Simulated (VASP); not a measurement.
Here is a VASP 6.6.1 calculation.

INCAR

```
PREC = Accurate ; ENCUT = 600
EDIFF = 1E-6 ; ISMEAR = 0
SIGMA = 0.05 ; LREAL = F
LASPH = T ; NELM = 120
ALGO = Normal ; ISIF = 2
LWAVE = F ; LCHARG = F
GGA = CA ; NBANDS = 15
GGA_COMPAT = F
```

File KPOINTS:

```
regular mesh
0
Gamma
  9 9 8
```

The input POSCAR:

```
MgO
1.0
    2.9820912170      0.0000000000      0.0000000000
   -1.4910456085      2.5825667503      0.0000000000
    0.0000000000      0.0000000000      2.5992896000
Mg O
1 1
Direct
    0.0000000000      0.0000000000      0.0000000000
    0.3333333333      0.6666666667      0.5000000000
```

Potentials or basis: VASP PAW LDA potentials, release 64 (Mg_sv, O).

Command:

```sh
$ cat potpaw_LDA.64/Mg_sv/POTCAR potpaw_LDA.64/O/POTCAR > POTCAR
$ mpirun -np 1 vasp_std > vasp.out
```

Problem. Estimate the band gap on the k mesh.

Solution. 2.66 eV, indirect (least direct gap 2.98 eV).

Problem. What does it give for the pressure?

Solution. -7.9 GPa.

Stress tensor (GPa, compression positive):
```
-15.54   0.00   0.00
  0.00 -15.54   0.00
  0.00   0.00   7.27
```

Caveat: the cell differs from its parent crystal (strain +0.015 along x and y, -0.030 along z); the cutoff is under 1.25 times the usual one of these potentials, so pressure, stress and relaxed cells hold a basis-set (Pulay) error. A k mesh can miss the band edges.

A closer look at the VASP input:

There is a fault in the input of the VASP run above. ENCUT = 600 eV leaves little margin over the default cutoff (ENMAX) of the Mg_sv potential. An incomplete basis shows most in the stress, where it acts as a false pressure (Pulay stress), and so also in a relaxed cell. The usual choice for stresses is about 1.3 times the largest ENMAX.

The run was repeated with this line in the INCAR, and nothing else changed:

```
ENCUT = 650
```

|  | first run | second run |
| --- | --- | --- |
| pressure (GPa) | -7.94 | -8.27 |
| gap on the k mesh (eV) | 2.66 | 2.65 |

With the change the pressure falls by 0.33 GPa. As far as this setting goes, the second run's values are the better ones. The other settings and the input cell are as before, and weren't tested.

Both runs used VASP 6.6.1, the later one in a build with local bug fixes that don't change this comparison. The second took 12 s on one core of an Intel Xeon Platinum 8259CL, on a shared host.
